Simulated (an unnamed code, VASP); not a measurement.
# SiTe2 in two plane-wave programs, part 2 of 2

Wanted: the spread between two codes on one cell, functional and k mesh. The cell is taken from a series of runs on this material, whose earlier steps may have relaxed, scaled, displaced or heated it; both programs get it as it stands.

VASP 6.6.1 and the unnamed code.

So far: The starting structure; VASP: zone-centre phonons, PBE.

**3. The unnamed code: zone-centre phonons, PBE**

Level of this step: the unnamed code beside VASP: Kohn-Sham DFT, plane waves, PBE (unnamed code).

The unnamed code runs on its PAW soft_1 files.

The same cell, functional, mesh and smearing now go to the unnamed code, which takes its cutoff from its data sets.

File input.yaml:

```yaml
crystal:
  lattice:
    - [3.57804124, 0.0, 0.0]
    - [-1.78902062, 3.1916348479, 0.0]
    - [0.0, 0.0, 31.0]
  atoms:
    - { symbol: Si, position: [0.3373986982, 0.6747973964, 0.3225806452] }
    - { symbol: Te, position: [0.6646339842, 0.3292679684, 0.3835457587] }
    - { symbol: Te, position: [0.6646339842, 0.3292679684, 0.2616155317] }
  periodic: [true, true, false]
kpoints:
  mp_grid: { grid: [15, 15, 1] }
hamiltonian:
  xc: pbe
  pseudopotentials: { kind: paw, paw: { folder: soft_1 } }
scf:
  occupations: { method: methfessel_paxton, width: 0.2 }
output:
  eigenvalues: true
phonons:
  method: dfpt
```

On the command line:

```sh
$ dft run input.yaml --threads 4 --pin off --max-ram 16384MiB --backend cpu --events-out ev --progress --plain --runs-dir out
```

Numbers of over 12 decimals in the logs are rounded to 6 here.

What it wrote:

```text
Warning: crystal.symmetry: narrowed to the stabiliser of the run's FFT grids — unitary ops 4 → 2. A phonons.method: dfpt run fills in the rows of the dynamical matrix that it does not solve by its symmetry operations, which is exact only for operations that map its FFT grids onto themselves: filled in by any other, the frequencies could depend on the order in which like atoms are typed, or, by more than the grids' own error, on where the crystal sits among the grids' points. Excluded: 2 operations. The run can therefore solve more perturbations, solve them on more k-points, or both, and cost more. [rest of the remark cut]
Engine: dft, aarch64-unknown-linux-gnu
Pseudopotentials: kind: paw
Pseudopotential: Si, paw, valence charge 4, recommended cutoff 420 eV (normal), soft_1/Si.paw
Pseudopotential: Te, paw, valence charge 16, recommended cutoff 420 eV (normal), soft_1/Te.paw
Functional definition: PBE
  parameter kappa = 0.804
  parameter beta = 0.066725
  exchange = pbe_x(kappa = kappa, mu = beta*pi^2/3)
  correlation = pbe_c(beta = beta)
Crystal: 3 atoms, lattice volume = 354.014 Å³
Basis set: ecut = 420 eV, 6833 PW (Γ), exchange–correlation on 60×60×432 points (8 copies of the dense FFT grid, shifted against one another)
Bands: 22, of which v1, the nominal top of the filled ones, is band 18 counted from 1 (17 counted from 0)
Symmetry: 4 space group operations
k-points: 64 of 225 (irreducible under 2 space group operations, time reversal used)
Non-local potential: Si, projectors of the file, l = 0: 2, l = 1: 2, l = 2: 1
Non-local potential: Te, projectors of the file, l = 0: 2, l = 1: 2, l = 2: 2, l = 3: 1
PAW form: soft (Blöchl's): semilocal exchange-correlation on the pseudo side does not see the compensation charge
PAW one-centre angular grid: Si, 110 points (default); XC on 64 Gauss nodes
PAW one-centre angular grid: Te, 590 points (default); XC on 64 Gauss nodes
Initial density: superposition of atomic densities (neutral atoms: chi_scale 0, normalization atom)
Initial wavefunctions: pseudopotential atomic-orbital guess
Functional: x = pbe(κ = 0.804, μ = 0.219515), c = pbe(β = 0.066725)
iter 1 solved again at ethr=1.38e-3 eV; its pass at ethr=3.10e-3 eV (dr2=4.96e-1 eV) is discarded
SCF iter   1: F=—  HF=-14595.104675 eV  |F-HF|=—  |Δ(HF+E_count)|=         —  Δρ=8.29e-3  dr2=5.14e-1  ethr=1.38e-3  ⟨swp⟩=1.5  Hψ=13111  notcnv=0
preconditioner: auto → LDOS  [metal: Δε(μ)=0.034 eV  Ē_g=7.860 eV  σ=0.200 eV  W_gap=0.14  n_scr=18 (ndim 8)  ℏωp=7.9 eV  f_vac=0.733  D(μ)=1.73/eV (n_scr^D=8)  β→1.0]
SCF iter   2: F=—  HF=-14595.037123 eV  |F-HF|=—  |Δ(HF+E_count)|=   6.76e-2  S|Δr|=    0.00e0  Δρ=2.69e-3  dr2=1.01e-1  ethr=1.38e-3  ⟨swp⟩=3.7  Hψ=2954  notcnv=0  defer=2
SCF iter   3: F=—  HF=-14595.026147 eV  |F-HF|=—  |Δ(HF+E_count)|=   1.10e-2  S|Δr|=    0.00e0  Δρ=1.23e-3  dr2=1.49e-2  ethr=2.79e-4  ⟨swp⟩=3.7  Hψ=3613  notcnv=0  defer=7
SCF iter   4: F=—  HF=-14595.023225 eV  |F-HF|=—  |Δ(HF+E_count)|=   2.92e-3  S|Δr|=    0.00e0  Δρ=1.77e-4  dr2=4.29e-4  ethr=4.15e-5  ⟨swp⟩=3.9  Hψ=3228  notcnv=0  defer=7
SCF iter   5: F=—  HF=-14595.023183 eV  |F-HF|=—  |Δ(HF+E_count)|=   4.24e-5  S|Δr|=    0.00e0  Δρ=4.86e-5  dr2=2.04e-5  ethr=1.19e-6  ⟨swp⟩=3.5  Hψ=2650  notcnv=0  defer=7
SCF iter   6: F=—  HF=-14595.023182 eV  |F-HF|=—  |Δ(HF+E_count)|=   9.99e-7  S|Δr|=    0.00e0  Δρ=7.43e-6  dr2=2.75e-7  ethr=5.68e-8  ⟨swp⟩=3.6  Hψ=3416  notcnv=0  defer=7
SCF iter   7: F=—  HF=-14595.023179 eV  |F-HF|=—  |Δ(HF+E_count)|=   2.79e-6  S|Δr|=    0.00e0  Δρ=1.39e-6  dr2=7.18e-9  ethr=7.64e-10  ⟨swp⟩=3.8  Hψ=3283  notcnv=0  defer=7
SCF iter   8: F=—  HF=-14595.023179 eV  |F-HF|=—  |Δ(HF+E_count)|=   3.70e-8  S|Δr|=    0.00e0  Δρ=3.91e-7  dr2=4.72e-10  ethr=1.99e-11  ⟨swp⟩=3.6  Hψ=3242  notcnv=0  defer=7
SCF iter   9: F=—  HF=-14595.023179 eV  |F-HF|=—  |Δ(HF+E_count)|=   1.93e-9  S|Δr|=    0.00e0  Δρ=8.62e-8  dr2=3.11e-11  ethr=1.31e-12  ⟨swp⟩=3.6  Hψ=3377  notcnv=0  defer=7
SCF iter  10: F=-14595.023179 eV  HF=-14595.023179 eV  |F-HF|=4.73e-11  |Δ(HF+E_count)|=  4.17e-10  S|Δr|=    0.00e0  Δρ=1.44e-8  dr2=6.19e-13  ethr=1.00e-12  ⟨swp⟩=15.8  Hψ=11306  notcnv=0
SCF 1 converged in 10 iterations: F = -14595.023179 eV  dr2 = 6.19e-13
  greatest PAW one-centre occupation: 0.998 electrons in one spin orbital (limit 2), on the Te atom at site 1 (counted from 0), in its partial waves of l = 2
DFPT response loops at Γ: preconditioner auto → none (partly filled bands, converged f_vac=0.736); β = 0.50; Broyden in place of MSR1
SCF converged after 10 iterations
Stability not checked: this state was not tested for a lower state beside it, because cold or Methfessel-Paxton smearing, or corrected tetrahedra, fill the levels in a way that the test cannot read (fill_not_monotonic; see scf.lower_state_search)
Free energy (F): -14595.023179 eV
Harris-Foulkes:  -14595.023179 eV  (|F-HF|=4.73e-11)
Internal energy: -14595.027841 eV  (E = F + TS)
E sigma→0 (E₀):  -14595.024345 eV
Entropy (-TS):   0.004662 eV (1.554 meV/atom)
Fermi energy:    -4.984206 eV
--- Per-component energies (eV) ---
  E_band       = -992.895023
  E_kinetic    = 381.897684
  E_local      = -60996.664310  (includes V_loc(G=0)·N_el)
  E_nonlocal   = 152.255779
  E_hartree    = 30254.298180
  E_xc         = -300.426913
  E_vxc        = -250.155010  (∫ρ·V_xc dr)
  E_paw        = -9850.943541  (= ΣΔE_a)
  E_vpaw       = -788.825752  (= ΣTr[D̂ρ^β])
  E_aug_tail   = 0.000217  (compensation charges beyond the density's cutoff)
  E_ewald      = 25764.555061
  E_smearing   = 0.004662  (= −TS)
  E_closure    = 0.000000  (closes the sum)
  Σ components = -14595.023179   (vs F -14595.023179, Δ=0.00e0)
--- Band table (eV; the first three rows and the last of 64) ---
  k-point 0: bands = [... 14 lower, -4.7859, -4.4055, -3.7879, -3.5634, -3.2759, -1.6057 (-1.6057°), -1.4960, -0.9292]
  k-point 1: bands = [... 14 lower, -5.4957, -4.5545, -4.0590, -3.4261, -3.3698, -1.7369 (-1.7369°), -1.3521, -0.7601]
  k-point 2: bands = [... 14 lower, -6.6437, -5.0902, -4.9058, -3.6148, -3.2394, -2.0345, -1.0460, -0.4992]
  k-point 63: bands = [... 14 lower, -8.7921, -8.3801, -6.6890, -5.7518, -4.8270, -2.6940, -0.9258, -0.8552]
  ° read free of the cell's end (the report's vacuum.weakly_bound_levels)
--- Phonons (Γ-DFPT): 9 representative perturbations + reference, on 64 of 225 k-points (Σ response iterations 33) ---
  ASR residual: 3.042e-5 → 0.000e0 eV/Å²; symmetrization residual: 7.661e-6 eV/Å²
  The last average, over the group as it would stand without the narrowing to the FFT grids, took up to 2.061e-6 eV/Å² of the zone centre's force constants
  ASR residual per site (eV/Å²): 3.04e-5 1.73e-5 1.67e-5
  Γ frequencies (cm⁻¹): 0.00 0.00 0.00 43.44 47.06 117.73 136.25 153.29 155.43
  non-analytic LO–TO correction: not included (Born effective charges unavailable; polar crystals: no LO–TO splitting at Γ)
```

Run time: 1.9 min. Hardware: 4 threads of Arm Neoverse V2, shared host; peak memory 1.9 GiB.

The column dr2 measures how far the density is from self-consistency, as an energy; F and HF (Harris–Foulkes) agree once it is small.

**4. Side by side**

Known differences besides the potentials themselves: the unnamed code cuts the interaction across the vacuum, VASP repeats the sheet with a dipole correction (LDIPOL); the data sets hold 36 valence electrons in the unnamed code (on its PAW soft_1 files) and 16 in VASP; the cutoff is 420 eV in the unnamed code and 500 eV in VASP. Total energies have different zeros and are not compared.

The two programs side by side:

```csv
quantity,unnamed code,VASP,difference
frequency 1 of the sorted lists (cm⁻¹),0.0,-171.5,+171.5
```

That frequency is where the two lists differ most. Here are all the zone-centre modes by rising frequency (cm⁻¹; imaginary ones negative). Three are rigid translations and should lie at zero:

```csv
program,modes
unnamed code,"0.0, 0.0, 0.0, 43.4, 47.1, 117.7, 136.2, 153.3, 155.4"
VASP,"-171.5, 0.0, 0.0, 43.0, 47.1, 117.9, 150.5, 154.3, 156.7"
```

Not compared: the zone-centre modes one by one (VASP has an acoustic mode far from zero). Where the cell holds vacuum, a pressure given here is an average over it and none of the material.

**5. Results**

```yaml
difference_in_frequency_1_of_the_sorted_lists_zone_centre_phonons_pbe: 171 cm⁻¹
```

The difference in frequency 1 of the sorted lists is 171 cm⁻¹ (zone-centre phonons, PBE). The data sets hold unlike numbers of valence electrons (36 in the unnamed code and 16 in VASP), so part of the differences may come from the potentials. What causes the difference of the zone-centre phonons, PBE pair stays open here. How closely two codes agree says nothing of how well the functional describes the real material.

**Going back: the dipole correction in a response run**

The run discussed here is shown in an earlier part, not in this one.

The input of VASP's phonon run of SiTe2 at PBE combines linear response (IBRION = 8) with the dipole correction (LDIPOL). VASP doesn't warn of that, but in this version the combination can spoil the modes that move atoms along the normal. The modes show it: a free slab can be moved in any direction at no cost, so three of them must be zero, yet only two lie within 10 cm⁻¹ of zero.

The rerun leaves the dipole correction out. Changes to INCAR:

```diff
-LDIPOL = .TRUE.
-IDIPOL = 3
-DIPOL = 0.5 0.5 0.323
-LVHAR = .TRUE.
-KPAR = 2
+KPAR = 8
```

KPAR shares the k points among the ranks. The runs side by side:

| run | LDIPOL |
| --- | --- |
| first run | on |
| rerun | off |
| finite displacements | on |

The modes in cm⁻¹, with imaginary ones negative and each column sorted, so that a row need not be the same vibration throughout:

| no. | first run | rerun | finite displacements | unnamed code, unchanged |
| --- | --- | --- | --- | --- |
| 1 | -171.5 | -0.1 | 0.0 | 0.0 |
| 2 | 0.0 | 0.0 | 0.0 | 0.0 |
| 3 | 0.0 | 0.0 | 0.0 | 0.0 |
| 4 | 43.0 | 43.0 | 43.7 | 43.4 |
| 5 | 47.1 | 47.0 | 47.2 | 47.1 |
| 6 | 117.9 | 117.9 | 117.9 | 117.7 |
| 7 | 150.5 | 138.7 | 138.8 | 136.2 |
| 8 | 154.3 | 154.3 | 154.2 | 153.3 |
| 9 | 156.7 | 156.7 | 156.6 | 155.4 |

Finite displacements (IBRION = 6) are an independent check, and do work with the dipole correction. Row by row, the rerun and that check differ by at most 0.7 cm⁻¹. The first run was on 2 MPI ranks of Intel Xeon Platinum 8488C (Sapphire Rapids), shared host. The new runs used another build of VASP 6.6.1, on 8 MPI ranks of AMD EPYC (Zen 4) in a virtual machine, shared host.

Row by row, the first run and the rerun differ most at no. 1 (-171.5 against -0.1 cm⁻¹) and no. 7 (150.5 against 138.7 cm⁻¹). Row by row, the rerun and the unnamed code differ by at most 2.5 cm⁻¹. The new values replace the first ones. The other numbers above are still those of the first settings.

[Lines on the potential files, build, host, timing and source positions are cut from VASP's logs without a mark.]

[Logs are printed without paths, hosts, clocks, repeated set-up lines and the standing remarks that a program may print on its own settings, such as how far it seeks lower states.]

[Hosts, paths, dates, database ids (printed as entryN), source tags and the programs' standing remarks are cut or masked in the printed files.]

[VASP runs that did not converge can be left out without a line of their own.]
